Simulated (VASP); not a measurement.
Gd2ZrN3: single point with PBE

Gd2ZrN3:

```
CELL_PARAMETERS angstrom
3.40210 0.00000 0.00000
-1.70105 2.94631 0.00000
0.00000 0.00000 16.90974
ATOMIC_POSITIONS crystal
Gd 0.66667 0.33333 0.33533
Gd 0.66667 0.33333 0.83533
Gd 0.33333 0.66667 0.16467
Gd 0.33333 0.66667 0.66467
Zr 0.00000 0.00000 0.00000
Zr 0.00000 0.00000 0.50000
N 0.33333 0.66667 0.42656
N 0.33333 0.66667 0.92656
N 0.66667 0.33333 0.07344
N 0.66667 0.33333 0.57344
N 0.00000 0.00000 0.25000
N 0.00000 0.00000 0.75000
```

* Program: VASP 6.6.1
* Task: single point
* Functional: PBE
* Potentials or basis: VASP PAW PBE potentials, release 64 (Gd, Zr_sv, N)
* Cutoff: 520 eV
* k mesh: 6 × 6 × 2
* Occupations: gaussian, width 0.2 eV
* Spin: collinear spin, ferromagnetic start
* Starting moments: [7.5, 7.5, 7.5, 7.5, 0.0, 0.0, 0.0, 0.0, 0.0, 0.0, 0.0, 0.0] μB

```json
{
  "Pressure": "0.1 GPa",
  "Largest force": "0.027 eV/Å",
  "Net moment": "27.76 μB per cell",
  "Site moments": "Gd +6.77; Zr -0.05; N -0.02, -0.07 (equal values listed once) μB",
  "Valence electrons inside the program's atomic spheres": "Gd 15.29; Zr 9.70; N 3.66, 3.67 (equal values listed once)"
}
```

Forces on the atoms (eV/Å):
```
Gd   0.000  0.000 -0.009
Gd   0.000  0.000 -0.009
Gd   0.000  0.000  0.009
Gd   0.000  0.000  0.009
Zr   0.000  0.000  0.000
Zr   0.000  0.000  0.000
N    0.000  0.000  0.027
N    0.000  0.000  0.027
N    0.000  0.000 -0.027
N    0.000  0.000 -0.027
N    0.000  0.000  0.000
N    0.000  0.000  0.000
```

Stress tensor (GPa, compression positive):
```
 0.18  0.00  0.00
 0.00  0.18  0.00
 0.00  0.00 -0.02
```

Levels at points of the mesh, in eV from the Fermi level:
Spin up:
| k point | band 74 | band 75 | band 76 | band 77 | band 78 | band 79 |
| --- | --- | --- | --- | --- | --- | --- |
| (0.00, 0.00, 0.00) | -1.17 | -1.08 | -1.08 | 0.85 | 0.85 | 0.92 |
| (0.50, 0.00, 0.00) | -1.96 | -1.86 | -1.55 | -1.52 | -0.34 | -0.14 |
| (0.00, 0.00, 0.50) | -1.39 | -1.39 | -1.39 | 0.97 | 0.97 | 1.01 |
| (0.50, 0.00, 0.50) | -2.33 | -1.69 | -1.69 | -1.05 | -1.05 | 0.80 |
Spin down:
```
           k point  band 45  band 46  band 47  band 48  band 49  band 50  band 51  band 52
(0.00, 0.00, 0.00)    -2.37    -1.91    -1.89    -1.89     0.52     0.70     0.83     0.83
(0.50, 0.00, 0.00)    -2.46    -2.36    -2.01    -1.99    -1.50    -0.69     0.07     0.85
(0.00, 0.00, 0.50)    -2.06    -2.06    -2.06    -2.06     0.59     0.59     0.83     0.83
(0.50, 0.00, 0.50)    -2.36    -2.36    -2.14    -2.14    -1.11    -1.11     0.54     0.54
```

Run time: 100 min on 1 thread of Oxide Virtual Turin-like Processor, with other jobs on the host, peak memory 0.54 GiB.

Caveat: the highest band isn't always empty, so the run may have too few bands; spin-orbit coupling is left out, which moves the levels of the heavy elements; semilocal functionals describe open f shells poorly, which spoils levels, moments and volumes. The state reached can hang on the start; a lower one may exist.

Refining the calculation:

There is a warning in the output of the VASP run above:

```
Your highest band is occupied at some k-points! Unless you are
performing a calculation for an insulator or semiconductor, without
unoccupied bands, you have included TOO FEW BANDS!! Please increase
the parameter NBANDS in file INCAR to ensure that the highest band
is unoccupied at all k-points. It is always recommended to include
a few unoccupied bands to accelerate the convergence of
molecular-dynamics runs (even for insulators or semiconductors),
since the presence of unoccupied bands improves wavefunction
prediction and helps to suppress 'band-crossings'.
```

With 79 bands the highest one wasn't always empty. A run without an empty band can't tell whether further states should be occupied, and if they should, its results are off.

So the calculation was run again with this line in the INCAR, all else as before:

```
NBANDS = 111
```

The warning no longer appears.

|  | first run | second run |
| --- | --- | --- |
| size of the cell's net moment (μB) | 27.76 | 27.76 |
| largest force on an atom (eV/Å) | 0.027 | 0.025 |

Here the changes are small in absolute terms, which could only be known by checking.

Both runs used VASP 6.6.1, the later one in a build with local bug fixes. The second took 43 min on one core of an Intel Xeon 6975P-C, on a shared host.

Command line:

```sh
cat potpaw_PBE.64/Gd/POTCAR potpaw_PBE.64/Zr_sv/POTCAR potpaw_PBE.64/N/POTCAR > POTCAR
mpirun -np 1 vasp_std > vasp.out
```
